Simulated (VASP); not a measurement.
# GW-BSE spectrum of MoSe2

What does the electron-hole attraction do to the spectrum of MoSe2? The cell has space group P6_3/mmc. The start is a cell from a database of measured crystal structures.

Method: LDA, no spin polarisation; plane waves and PAW (Mo_sv, Se), in the first sound run; inputs show where later runs differ, in VASP 6.6.1.

Most raw output is cut from this account.

The database entry behind the starting cell has ideal inner coordinates that were not refined, so it need not match the best structure at ambient conditions.

## Step 1: Set-up

It takes space group P6_3/mmc (No. 194, hexagonal). Conventional cell: a = 3.288 Å, b = 3.288 Å, c = 12.900 Å, α = 90.00°, β = 90.00°, γ = 120.00°. Nearest to Mo lie 6 Se at 2.49 Å. Se has 3 Mo at 2.49 Å nearest. Farther neighbours and most contacts between anions are not listed.

## Step 2: Relaxation

The atoms are relaxed first inside the given cell, which is kept (ISIF = 2), since band edges depend on the positions.

Contents of INCAR:

```
SYSTEM = MoSe2
PREC = Accurate
ENCUT = 400
EDIFF = 1E-06
NELM = 100
ISMEAR = 0
SIGMA = 0.05
LREAL = .FALSE.
ALGO = Normal
GGA = CA
NBANDS = 32
LASPH = .TRUE.
LWAVE = .FALSE.
LCHARG = .FALSE.
KPAR = 8
IBRION = 2
NSW = 60
ISIF = 2
EDIFFG = -0.01
```

Contents of POSCAR:

```
MoSe2
1.0
    3.2880000000      0.0000000000      0.0000000000
   -1.6440000000      2.8474915276      0.0000000000
    0.0000000000      0.0000000000     12.9000000000
Mo Se
2 4
Direct
    0.6666666667      0.3333333333      0.7500000000
    0.3333333333      0.6666666667      0.2500000000
    0.6666666667      0.3333333333      0.3750000000
    0.3333333333      0.6666666667      0.8750000000
    0.6666666667      0.3333333333      0.1250000000
    0.3333333333      0.6666666667      0.6250000000
```

Contents of KPOINTS:

```
Automatic mesh
0
Gamma
7 7 2
0 0 0
```

PAW data sets: Mo_sv and Se (PBE family, release 64).

The run is started by

```bash
> mpirun -np 8 vasp_std
```

Elapsed: 7.6 s, on 8 MPI ranks of Intel Xeon 6975P-C (Granite Rapids), shared host; peak memory 1.7 GiB; 56 s of CPU time.

The PAW data sets were made with PBE, though LDA sets exist; this is a small mismatch. The run keeps the 24 symmetry operations of its start, so it cannot find a distortion of lower symmetry.

The steps of the relaxation:

| step | energy less that of the first step (eV) | largest force (eV/Å) |
| --- | --- | --- |
| 1 | 0.0000 | 0.6953 |
| 2 | -0.0517 | 0.0849 |
| 3 | -0.0526 | 0.0003 |

The atoms that moved most (Å):

| atom | dx | dy | dz | length |
| --- | --- | --- | --- | --- |
| Se4 | 0.000 | 0.000 | 0.038 | 0.038 |
| Se6 | 0.000 | 0.000 | -0.038 | 0.038 |
| Se5 | 0.000 | 0.000 | -0.038 | 0.038 |
| Se3 | 0.000 | 0.000 | 0.038 | 0.038 |

Final coordinates:

```xyz
6
Lattice="3.2880 0.0000 0.0000 -1.6440 2.8475 0.0000 0.0000 0.0000 12.9000" Properties=species:S:1:pos:R:3 pbc="T T T"
Mo    1.6440    0.9492    9.6750
Mo    0.0000    1.8983    3.2250
Se    1.6440    0.9492    4.8760
Se    0.0000    1.8983   11.3260
Se    1.6440    0.9492    1.5740
Se    0.0000    1.8983    8.0240
```

This step gave:

```yaml
free_energy_toten: -45.41 eV
fermi_energy: 6.545 eV
pressure: -2.164 GPa
```

At LDA, with these data sets, the largest force is down to 3.4e-4 eV/Å.

## Step 3: Ground state

This step: LDA, no spin polarisation; plane waves and PAW (Mo_sv_GW, Se_GW) (VASP 6.6.1).

The orbitals come from a self-consistent LDA run with a tight EDIFF and a narrow smearing. KPOINTS_OPT adds the bands along a path, which shows whether the mesh holds the band edges.

Contents of INCAR:

```
SYSTEM = MoSe2
PREC = Accurate
ENCUT = 370
EDIFF = 1E-08
NELM = 100
ISMEAR = 0
SIGMA = 0.01
LREAL = .FALSE.
ALGO = Normal
GGA = CA
NBANDS = 32
LASPH = .TRUE.
LORBIT = 11
LWAVE = .TRUE.
LCHARG = .FALSE.
KPAR = 8
```

Contents of POSCAR:

```
MoSe2
1.0
    3.2880000000      0.0000000000      0.0000000000
   -1.6440000000      2.8474915276      0.0000000000
    0.0000000000      0.0000000000     12.9000000000
Mo Se
2 4
Direct
    0.6666666667      0.3333333333      0.7500000000
    0.3333333333      0.6666666667      0.2500000000
    0.6666666667      0.3333333333      0.3779812664
    0.3333333333      0.6666666667      0.8779812664
    0.6666666667      0.3333333333      0.1220187336
    0.3333333333      0.6666666667      0.6220187336
```

Contents of KPOINTS:

```
Automatic mesh
0
Gamma
6 6 2
0 0 0
```

Contents of KPOINTS_OPT:

```
Line mode
12
Line-mode
Reciprocal
  0.00000000   0.00000000   0.00000000 GAMMA
  0.50000000   0.00000000   0.00000000 M

  0.50000000   0.00000000   0.00000000 M
  0.33333333   0.33333333   0.00000000 K

  0.33333333   0.33333333   0.00000000 K
  0.00000000   0.00000000   0.00000000 GAMMA

  0.00000000   0.00000000   0.00000000 GAMMA
  0.00000000   0.00000000   0.50000000 A

  0.00000000   0.00000000   0.50000000 A
  0.50000000   0.00000000   0.50000000 L

  0.50000000   0.00000000   0.50000000 L
  0.33333333   0.33333333   0.50000000 H

  0.33333333   0.33333333   0.50000000 H
  0.00000000   0.00000000   0.50000000 A

  0.50000000   0.00000000   0.50000000 L
  0.50000000   0.00000000   0.00000000 M

  0.33333333   0.33333333   0.00000000 K
  0.33333333   0.33333333   0.50000000 H
```

Potentials, in the order of the species: Mo_sv_GW and Se_GW (LDA family, release 64).

The run is started by

```bash
> mpirun -np 8 vasp_std
```

It took 24 s on 8 MPI ranks; peak memory 1.9 GiB; 3.1 min of CPU time.

This step gave:

```yaml
free_energy_toten: -46.90 eV
fermi_energy: 6.526 eV
pressure: -2.520 GPa
least_gap_on_mesh_and_path: 0.7634 eV
least_direct_gap_on_mesh_and_path: 1.417 eV
```

The highest empty bands on the path are converged less tightly, to about 0.1 eV. The electronic bands at the labelled points (eV, zero at the valence-band top; v1 is the highest filled band, c1 the lowest empty one):

| point | v4 | v3 | v2 | v1 | c1 | c2 | c3 | c4 |
| --- | --- | --- | --- | --- | --- | --- | --- | --- |
| Γ | -1.61 | -1.14 | -0.79 | 0.00 | 2.44 | 2.45 | 2.51 | 2.55 |
| 0.45 of the way | -1.96 | -1.24 | -1.15 | -1.09 | 1.18 | 1.83 | 1.85 | 2.03 |
| M | -1.23 | -1.23 | -1.13 | -0.99 | 1.47 | 1.52 | 1.76 | 2.08 |
| 0.45 of the way | -2.43 | -2.06 | -0.86 | -0.65 | 1.38 | 1.52 | 2.01 | 2.24 |
| K | -2.40 | -2.40 | -0.57 | -0.37 | 1.05 | 1.05 | 1.60 | 2.64 |
| 0.55 of the way | -1.46 | -1.22 | -1.16 | -1.13 | 0.88 | 1.60 | 1.72 | 1.72 |
| Γ | -1.61 | -1.14 | -0.79 | 0.00 | 2.44 | 2.44 | 2.51 | 2.51 |
| 0.45 of the way | -1.62 | -1.59 | -0.49 | -0.03 | 2.44 | 2.45 | 2.49 | 2.50 |
| A | -1.63 | -1.63 | -0.18 | -0.18 | 2.46 | 2.46 | 2.46 | 2.47 |
| 0.45 of the way | -1.72 | -1.72 | -1.07 | -1.07 | 1.50 | 1.50 | 1.95 | 1.95 |
| L | -1.17 | -1.17 | -1.11 | -1.11 | 1.49 | 1.49 | 1.94 | 1.94 |
| 0.55 of the way | -2.36 | -2.36 | -0.70 | -0.70 | 1.39 | 1.39 | 2.18 | 2.18 |
| H | -2.57 | -2.57 | -0.49 | -0.49 | 1.05 | 1.05 | 2.09 | 2.09 |
| 0.45 of the way | -1.54 | -1.54 | -1.17 | -1.17 | 1.11 | 1.11 | 1.79 | 1.79 |
| A | -1.63 | -1.63 | -0.18 | -0.18 | 2.46 | 2.46 | 2.47 | 2.50 |
| jump to L | -1.17 | -1.17 | -1.11 | -1.11 | 1.49 | 1.49 | 1.94 | 1.94 |
| 0.55 of the way | -1.22 | -1.20 | -1.14 | -1.02 | 1.48 | 1.51 | 1.80 | 2.05 |
| M | -1.23 | -1.23 | -1.13 | -0.99 | 1.47 | 1.52 | 1.76 | 2.08 |
| jump to K | -2.40 | -2.40 | -0.57 | -0.37 | 1.05 | 1.05 | 1.60 | 2.64 |
| 0.55 of the way | -2.48 | -2.48 | -0.55 | -0.41 | 1.05 | 1.05 | 1.77 | 2.46 |
| H | -2.57 | -2.57 | -0.49 | -0.49 | 1.05 | 1.05 | 2.09 | 2.09 |

Of the projections kept (Mo, Se), the largest for each band there; the rest of the weight can lie on other orbitals:

| point | v4 | v3 | v2 | v1 | c1 | c2 | c3 | c4 |
| --- | --- | --- | --- | --- | --- | --- | --- | --- |
| Γ | Mo 0.62 | Mo 0.83 | Se 0.95 | Mo 0.69 | Se 0.62 | Se 0.62 | Se 0.64 | Se 0.65 |
| M | Mo 0.58 | Se 0.87 | Mo 0.69 | Se 0.84 | Mo 0.95 | Mo 0.94 | Mo 0.91 | Mo 0.89 |
| K | Se 0.67 | Se 0.67 | Mo 0.84 | Mo 0.81 | Mo 0.91 | Mo 0.91 | Mo 0.74 | Mo 0.78 |
| Γ | Mo 0.62 | Mo 0.83 | Se 0.95 | Mo 0.69 | Se 0.62 | Se 0.62 | Se 0.64 | Se 0.64 |
| A | Mo 0.62 | Mo 0.62 | Mo 0.59 | Mo 0.59 | Se 0.63 | Se 0.63 | Se 0.63 | Se 0.63 |
| L | Mo 0.64 | Mo 0.64 | Se 0.85 | Se 0.85 | Mo 0.95 | Mo 0.95 | Mo 0.90 | Mo 0.90 |

The cell has a gap of 0.763 eV on mesh and path and a pressure of -2.5 GPa, which holds the misfit of the given cell and coordinates with this functional, and any error of cutoff, mesh and data sets. Spin-orbit coupling is left out, which can shift or reorder these edges.

## Step 4: Empty bands

ALGO = Exact makes the empty bands from the converged ground state in one step. LOPTICS writes the k-derivatives of the orbitals (WAVEDER), which give the long-wavelength limit of the screening.

Contents of INCAR:

```
SYSTEM = MoSe2
PREC = Accurate
ENCUT = 370
ISMEAR = 0
SIGMA = 0.01
LREAL = .FALSE.
GGA = CA
NBANDS = 280
LASPH = .TRUE.
ALGO = Exact
NELM = 1
LWAVE = .TRUE.
LCHARG = .FALSE.
LOPTICS = .TRUE.
NEDOS = 1000
CSHIFT = 0.1
```

POSCAR is that of step 3.

KPOINTS is that of step 3.

The run is started by

```bash
> mpirun -np 8 vasp_std
```

Elapsed: 19 s, on 8 MPI ranks; peak memory 2.6 GiB; 2.5 min of CPU time.

The gap is read at the computed k points alone, so it is an upper bound if they miss the band edges.

A gap read on the k-mesh alone can miss the band edges.

Numbers from this step:

```yaml
gap_on_the_k_mesh: 0.7972 eV
least_direct_gap_on_the_k_mesh: 1.417 eV
```

WAVECAR now holds 280 bands for 52 electrons. Its independent-particle dielectric tensor has xx, yy, zz = 18.2, 18.2, 11.8 on this mesh, which isn't tested for convergence in mesh or bands and lacks local fields.

## Step 5: G0W0

This step: G0W0 on LDA, no spin polarisation; plane waves and PAW (Mo_sv_GW, Se_GW) (VASP 6.6.1).

G0W0 keeps orbitals and screening fixed and shifts each of the lowest NBANDSGW levels once. LWAVE keeps the quasiparticle levels in WAVECAR, and the W files hold the screened interaction for the next step.

Contents of INCAR:

```
SYSTEM = MoSe2
PREC = Accurate
ENCUT = 370
ISMEAR = 0
SIGMA = 0.01
LREAL = .FALSE.
GGA = CA
NBANDS = 280
LASPH = .TRUE.
ALGO = EVGW0
NELMGW = 1
ENCUTGW = 100
NOMEGA = 48
PRECFOCK = Fast
NBANDSGW = 40
LWAVE = .TRUE.
LCHARG = .FALSE.
```

POSCAR is that of step 4.

KPOINTS is that of step 4.

The run is started by

```bash
> mpirun -np 8 vasp_std
```

Run time: 7.1 min. Hardware: 8 MPI ranks; peak memory 3.1 GiB; 56 min of CPU time.

Numbers from this step:

| Item | Value |
| --- | --- |
| quasiparticle gap on the mesh | 1.205 eV |
| smallest direct quasiparticle gap on the mesh | 1.895 eV |
| gap of the starting orbitals on the mesh | 0.7972 eV |

GW takes the gap from 0.797 to 1.205 eV. The mesh misses a band edge: at the starting level the path gave a gap 0.03 eV smaller. Spin-orbit coupling is left out. The value holds for 280 bands, ENCUTGW = 100 eV and this mesh, and isn't shown to be converged in them. VASP warns that the automatic setting of its frequency mesh failed and advises more k points, so the value is in doubt.

## Step 6: BSE, Tamm-Dancoff

This step: BSE on G0W0 on LDA, no spin polarisation; plane waves and PAW (Mo_sv_GW, Se_GW) (VASP 6.6.1).

The Bethe-Salpeter equation adds the screened attraction of electron and hole to the quasiparticle pairs; ANTIRES = 0 leaves out the coupling to antiresonant pairs.

Contents of INCAR:

```
SYSTEM = MoSe2
PREC = Accurate
ENCUT = 370
ISMEAR = 0
SIGMA = 0.01
LREAL = .FALSE.
GGA = CA
NBANDS = 280
LASPH = .TRUE.
ALGO = BSE
NBANDSO = 5
NBANDSV = 4
OMEGAMAX = 25
NEDOS = 1000
CSHIFT = 0.1
PRECFOCK = Fast
LWAVE = .FALSE.
LCHARG = .FALSE.
ENCUTGW = 100
ANTIRES = 0
```

POSCAR is that of step 5.

KPOINTS is that of step 5.

The run is started by

```bash
> mpirun -np 8 vasp_std
```

Wall time 7 s (8 MPI ranks); peak memory 3 GiB.

Numbers from this step:

| Item | Value |
| --- | --- |
| lowest excitation | 1.709 eV |

The imaginary dielectric function has structure finer than the step of the table below, so its rows give means over 1 eV, whole bins alone (the curve runs from 0 to 25 eV). Peaks (eV: height): xx 1.7: 12.9, 2.8: 16.6, 3.3: 26.9; yy 1.7: 12.9, 2.8: 16.6, 3.3: 26.9; zz 2.8: 11.1, 3.8: 5.62, 4.4: 5.71, 4.9: 4.61, 5.6: 5.16.

From 5 filled and 4 empty bands alone, without any pair above OMEGAMAX = 25 eV, so strength is missing wherever others contribute; lines are broadened by CSHIFT, which also makes the tail under the first line. The imaginary dielectric function by photon energy; means over each step:

| photon energy (eV) | xx | yy | zz |
| --- | --- | --- | --- |
| 1 | 0.748 | 0.747 | 0.0744 |
| 2 | 8.88 | 8.88 | 0.903 |
| 3 | 17.8 | 17.8 | 5.73 |
| 4 | 9.28 | 9.26 | 3.80 |
| 5 | 3.48 | 3.47 | 2.94 |
| 6 | 0.791 | 0.708 | 1.91 |
| 7 | 0.119 | 0.114 | 0.0948 |
| 8 | 0.0577 | 0.0567 | 0.0364 |
| 9 | 0.0350 | 0.0346 | 0.0199 |
| 10 | 0.0233 | 0.0231 | 0.0125 |
| 11 | 0.0165 | 0.0164 | 0.00853 |
| 12 | 0.0122 | 0.0121 | 0.00614 |
| 13 | 0.00925 | 0.00919 | 0.00460 |
| 14 | 0.00725 | 0.00716 | 0.00355 |
| 15 | 0.00576 | 0.00574 | 0.00280 |
| 16 | 0.00468 | 0.00464 | 0.00225 |
| 17 | 0.00386 | 0.00383 | 0.00184 |
| 18 | 0.00321 | 0.00319 | 0.00152 |
| 19 | 0.00271 | 0.00269 | 0.00128 |
| 20 | 0.00231 | 0.00228 | 0.00108 |

Some of the lowest 40 states alone, with states under 2.5 meV apart joined, scaled to the strongest line shown. Exciton lines, with heights relative to the strongest:

| position (eV) | lines merged | oscillator strength |
| --- | --- | --- |
| 1.709 | 4 | 100 |
| 1.881 | 4 | 25 |
| 1.915 | 4 | 0.0 |
| 2.028 | 4 | 2.1 |
| 2.204 | 1 | 0.0 |
| 2.211 | 1 | 5.6 |
| 2.266 | 2 | 24 |
| 2.268 | 3 | 0.0 |
| 2.282 | 1 | 0.0 |
| 2.291 | 3 | 0.0 |
| 2.294 | 2 | 34 |
| 2.300 | 1 | 0.0 |

The lowest excitation lies at 1.709 eV, -186 meV against the direct gap of these orbitals, a distance that this coarse mesh makes far too large. Peak heights aren't converged with the mesh, least of all at the onset.

## Step 7: Without the electron-hole attraction

This step: BSE on G0W0 on LDA, without the electron-hole attraction, no spin polarisation; plane waves and PAW (Mo_sv_GW, Se_GW) (VASP 6.6.1).

LADDER = .FALSE. removes the attraction and keeps the local fields, which shows what the attraction does.

Edit INCAR of step 6 so:

```diff
@@ -20 +20,2 @@
 ANTIRES = 0
+LADDER = .FALSE.
```

POSCAR is that of step 6.

KPOINTS is that of step 6.

The run is started by

```bash
> mpirun -np 8 vasp_std
```

It took 4.6 s on 8 MPI ranks; peak memory 2.3 GiB; 31 s of CPU time.

Numbers from this step:

```
lowest excitation : 1.901 eV
```

The imaginary dielectric function has structure finer than the step of the table below, so its rows give means over 1 eV, whole bins alone (the curve runs from 0 to 25 eV). Peaks (eV: height): xx 2.1: 9.56, 2.9: 15.4, 3.8: 26.6; yy 2.1: 9.56, 2.9: 15.4, 3.8: 26.5; zz 2.9: 8.57, 3.2: 8.23, 3.5: 5.29, 3.9: 6.12, 4.6: 4.60, 5.2: 4.37, 5.8: 5.42.

From 5 filled and 4 empty bands alone, without any pair above OMEGAMAX = 25 eV, so strength is missing wherever others contribute; lines are broadened by CSHIFT, which also makes the tail under the first line. The imaginary dielectric function by photon energy; means over each step:

| photon energy (eV) | xx | yy | zz |
| --- | --- | --- | --- |
| 1 | 0.290 | 0.290 | 0.0558 |
| 2 | 4.91 | 4.91 | 0.542 |
| 3 | 12.1 | 12.1 | 5.11 |
| 4 | 16.6 | 16.6 | 3.77 |
| 5 | 5.56 | 5.56 | 3.34 |
| 6 | 1.50 | 1.40 | 2.50 |
| 7 | 0.175 | 0.164 | 0.139 |
| 8 | 0.0741 | 0.0727 | 0.0443 |
| 9 | 0.0433 | 0.0427 | 0.0230 |
| 10 | 0.0282 | 0.0280 | 0.0142 |
| 11 | 0.0197 | 0.0195 | 0.00951 |
| 12 | 0.0144 | 0.0143 | 0.00679 |
| 13 | 0.0109 | 0.0108 | 0.00505 |
| 14 | 0.00846 | 0.00840 | 0.00386 |
| 15 | 0.00672 | 0.00666 | 0.00304 |
| 16 | 0.00543 | 0.00539 | 0.00245 |
| 17 | 0.00446 | 0.00442 | 0.00200 |
| 18 | 0.00371 | 0.00368 | 0.00165 |
| 19 | 0.00312 | 0.00309 | 0.00138 |
| 20 | 0.00265 | 0.00263 | 0.00116 |
| 21 | 0.00227 | 0.00225 | 1.0e-3 |
| 22 | 0.00196 | 0.00195 | 8.6e-4 |

The lowest excitation lies at 1.901 eV, +192 meV against the Tamm-Dancoff singlet. Peak heights aren't converged with the mesh, least of all at the onset.

## Step 8: Triplet excitons

This step: BSE on G0W0 on LDA, triplet excitons, no spin polarisation; plane waves and PAW (Mo_sv_GW, Se_GW) (VASP 6.6.1).

Without the local-field term (LHARTREE = .FALSE.), which is the exchange between electron and hole, the same equation gives the triplet excitons, which light can't excite.

Edit INCAR of step 7 so:

```diff
@@ -20,2 +20,2 @@
 ANTIRES = 0
-LADDER = .FALSE.
+LHARTREE = .FALSE.
```

POSCAR is that of step 7.

KPOINTS is that of step 7.

The run is started by

```bash
> mpirun -np 8 vasp_std
```

It took 4.6 s on 8 MPI ranks; peak memory 3 GiB.

This step gave:

```yaml
lowest_excitation: 1.679 eV
```

The lowest excitation lies at 1.679 eV, -30 meV against the Tamm-Dancoff singlet.

## Step 9: Summary

This step: BSE on G0W0 on LDA; plane waves and PAW (VASP 6.6.1).

No new run; the numbers come from the runs before.

Cost is wall time times ranks on a shared host, for this step alone, without the steps before it. Excitations by level:

| level | first excitation (eV) | cost (core minutes) |
| --- | --- | --- |
| BSE, Tamm-Dancoff | 1.709 | 0.93 |
| without the electron-hole attraction | 1.901 | 0.61 |
| triplet excitons | 1.679 | 0.61 |

## Step 10: What came out

| Item | Value |
| --- | --- |
| BSE, Tamm-Dancoff | lowest vertical excitation 1.709 eV; direct gap 1.895 eV |
| without the electron-hole attraction | lowest vertical excitation 1.901 eV; direct gap 1.895 eV |
| triplet excitons | lowest vertical excitation 1.679 eV, dark by spin; direct gap 1.895 eV |

**Reading.** The Bethe-Salpeter equation puts the lowest vertical singlet excitation at 1.709 eV, 0.19 eV below the direct gap of 1.895 eV; the states within 10 meV of it carry 100 % of the strength of the strongest such group among the lowest 40 states. The attraction moves the centre of weight of eps2 xx over the computed range by -0.43 eV against the run without the attraction, a shift that holds the same mesh error. The lowest triplet lies 30 meV below the lowest singlet. The binding energy was not obtained: in a well-screened crystal the exciton spreads over many cells, and on this mesh its distance from the gap is set by the mesh and is far too large. On such a mesh the heights of single peaks aren't converged either. Bands, response cutoff and mesh of the GW step weren't tested in this session. Only vertical pairs enter; the least gap on the mesh is indirect, 1.205 eV, and its phonon-assisted absorption is absent. Only the bands set by NBANDSO and NBANDSV form pairs, and any pair above OMEGAMAX = 25 eV is dropped, so the spectrum is that of this window; the window can cut degenerate bands, and the ratio of directions in the curves is that of the window, not of the crystal. VASP warned in the GW step that its automatic frequency mesh may not suit quasiparticle energies. Spin-orbit coupling is left out; with Mo and Se in the cell it can split or shift band edges, by an amount that depends on which atoms form them and isn't tested here. Not tabulated here, as repeats of values shown or as unfit to read for their mesh, reference level or band range: gaps (relaxation); eps2 curves (empty bands); eps1 curves and static values (BSE, empty bands, without the electron-hole attraction); exciton binding energies (BSE, triplet excitons); line lists of runs without attraction (without the electron-hole attraction).

## A fault in the set-up: too few frequencies

The log of the run of step 5 holds a warning that should have been acted on:

```text
|     Automatic setting of frequency mesh for GW failed. Frequency mesh       |
|     properly not suitable for determining QP energies. Consider             |
|     increasing number of kpoints.                                           |
```

The input set NOMEGA = 48 and nothing else about the grid, which reaches 377 eV with a spacing of 0.78 eV near 10 eV. Its first step, 0.92 eV, is too large beside a starting gap of 0.80 eV. The warning suggests more k points, but the grid itself can be refined on the same mesh. A coarse grid also brings a wide broadening, because the default CSHIFT goes as OMEGAMAX/NOMEGA, and that shifts the quasiparticle levels.

The cure is more frequencies, with the end of the grid's dense part (OMEGAMAX) set by hand. CSHIFT is fixed as well, or the broadening would change with every grid. After a fresh ground state and empty bands, the GW step runs with these changes:

```diff
-NOMEGA = 48
+NOMEGA = 384
+MAXMEM = 1400
+OMEGAMAX = 30
+CSHIFT = 0.2
```

MAXMEM only caps each rank's memory. Started by `mpirun -np 14 vasp_std`, it gives these band edges in OUTCAR:

```text
 k-point   1 :       0.0000    0.0000    0.0000
  band No.  KS-energies  QP-energies   sigma(KS)   V_xc(KS)     V^pw_x(r,r')   Z            occupation Imag(sigma)
    ...
     26       6.4088       6.7095     -15.6874     -16.0951     -16.3319       0.7377       2.0000       0.0204
    ...
 k-point   5 :       0.1667    0.1667    0.0000
  band No.  KS-energies  QP-energies   sigma(KS)   V_xc(KS)     V^pw_x(r,r')   Z            occupation Imag(sigma)
    ...
     27       7.2060       7.7878     -13.9321     -14.7103     -10.4765       0.7477       0.0000      -0.0350
```

One finer run alone wouldn't show convergence, so it is part of a series:

| run | NOMEGA | OMEGAMAX (eV) | CSHIFT (eV) | spacing near 10 eV (eV) | grid warning | gap (eV) | wall time |
| --- | --- | --- | --- | --- | --- | --- | --- |
| first run | 48 | default | default | 0.78 | yes | 1.205 | 7.1 min |
| the same again | 48 | default | default | 0.78 | yes | 1.205 | 12 min |
| test | 192 | 30 | 0.4 | 0.31 | no | 1.090 | 12 min |
| test | 192 | 30 | 0.2 | 0.31 | no | 1.078 | 9.8 min |
| rerun | 384 | 30 | 0.2 | 0.15 | no | 1.078 | 8.4 min |

Doubling the grid from 192 to 384 points moves the gap by under 1 meV, and the warning is gone. Halving the broadening from 0.4 to 0.2 eV moves it by 12 meV. So the frequency integration is now good to about 0.02 eV. The first run was on 8 MPI ranks of Intel Xeon 6975P-C (Granite Rapids), shared host. The new runs used another build of VASP 6.6.1, on 14 MPI ranks of AMD EPYC (Zen 4) in a virtual machine, shared host.

The Bethe-Salpeter steps read the quasiparticle levels and the screening, so they were run again on the new ones:

| step | lowest excitation, first (eV) | rerun (eV) | below the direct gap, first (eV) | below it, rerun (eV) | wall time |
| --- | --- | --- | --- | --- | --- |
| BSE, Tamm-Dancoff | 1.709 | 1.611 | 0.186 | 0.158 | 7 s → 9.2 s |
| without the electron-hole attraction | 1.901 | 1.775 | -0.006 | -0.006 | 4.6 s → 5.8 s |
| triplet excitons | 1.679 | 1.583 | 0.216 | 0.187 | 4.6 s → 5.8 s |

The quasiparticle gap on this mesh is 1.08 eV, not 1.20 eV: the first grid put it 0.13 eV (12 %) too high. The GW correction to the starting gap is +0.28 eV in place of +0.41 eV. The smallest direct gap goes from 1.89 to 1.77 eV. Any other number above that rests on the quasiparticle levels is still that of the coarse grid. Convergence in the bands, the response cutoff and the k mesh is a separate matter, which this test doesn't settle.

[Lines on the potential files, build, host, timing and source positions are cut from VASP's logs without a mark.]

[Logs are printed without paths, hosts, clocks, repeated set-up lines and the standing remarks that a program may print on its own settings, such as how far it seeks lower states.]

[Hosts, paths, dates, database ids (printed as entryN), source tags and the programs' standing remarks are cut or masked in the printed files.]

[Pressures printed for these runs are not shown converged in the cutoff: they can be off by several GPa and have the wrong sign.]

[In band tables of VASP the shares of atoms and orbitals are scaled to a sum of 1 inside the atoms' spheres.]
